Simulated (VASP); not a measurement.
Runs of VASP 6.6.1 on Al5P. The structure is that of space group F-43m (No. 216), or close to it. The cells are those of the table. 

```tsv
task	cell	k mesh	cutoff (eV)	gap on the mesh (eV)	pressure (GPa)	relaxed volume (Å³/atom)	largest force (eV/Å)
relaxation of cell and atoms	relaxed from a = 5.261 Å, angles 60.0°, 6 atoms	10 × 10 × 10	600	-	0.0	17.17	-
single point	a = 5.148 Å, angles 60.0°, 6 atoms	4 × 4 × 4	520	none	5.1	-	(a)
single point	a = 5.261 Å, angles 60.0°, 6 atoms	4 × 4 × 4	520	none	(b)	-	-
single point	a = 5.262 Å, angles 60.0°, 6 atoms	10 × 10 × 10	520	none	0.0	-	-
relaxation of cell and atoms	relaxed from a = 5.148 Å, angles 60.0°, 6 atoms	4 × 4 × 4	600	-	0.0	17.21	0.02
```

Alike in all rows: level PBE; potentials or basis VASP PAW PBE potentials, release 64 (Al, P); no spin polarisation; smearing gaussian 0.1 eV.

**Question.** Estimate the missing entries.

**Answer.** (a) 0.12; (b) 0.1.

Caveats: some runs use coarse meshes; the bands computed are all filled at some k points, so no gap is given (some runs).

A gap of «none» marks levels without a gap at the run's occupations.

Wall time of the runs with 6 atoms in the input: PBE single point (3 runs), 14 to 66 s each; PBE cell relaxation (2 runs), 45 s to 2.5 min each. They ran on one MPI rank of Intel Xeon Platinum 8259CL (Skylake/Cascade Lake) or Intel Xeon Platinum 8488C (Sapphire Rapids). This isn't a like-for-like benchmark. The hosts were shared with other jobs.

A second look at the settings:

There is a warning in the output of one of the VASP runs behind these results (Al5P, PBE, 4×4×4 mesh):

```
Your highest band is occupied at some k-points! Unless you are
performing a calculation for an insulator or semiconductor, without
unoccupied bands, you have included TOO FEW BANDS!! Please increase
the parameter NBANDS in file INCAR to ensure that the highest band
is unoccupied at all k-points. It is always recommended to include
a few unoccupied bands to accelerate the convergence of
molecular-dynamics runs (even for insulators or semiconductors),
since the presence of unoccupied bands improves wavefunction
prediction and helps to suppress 'band-crossings'.
```

With 14 bands the highest one wasn't always empty. A run without an empty band can't tell whether further states should be occupied, and if they should, its results are off.

The run was repeated with this line in the INCAR, all else as before:

```
NBANDS = 20
```

The warning no longer appears.

|  | first run | second run |
| --- | --- | --- |
| energy per atom, σ → 0 (eV) | -3.6836 | -3.6860 |
| relaxed volume per atom (Å³) | 17.21 | 17.18 |

With the change the energy per atom falls by 0.0024 eV. As far as this setting goes, the second run's values are the better ones. The other settings and the input cell are as before, and weren't tested.

Both runs used VASP 6.6.1, the later one in a build with local bug fixes that don't change this comparison. The second took 33 s on one core of an Intel Xeon 6975P-C, on a shared host.

The runs were launched with:

```sh
cat potpaw_PBE.64/Al/POTCAR potpaw_PBE.64/P/POTCAR > POTCAR
mpirun -np 1 vasp_std > vasp.out
```
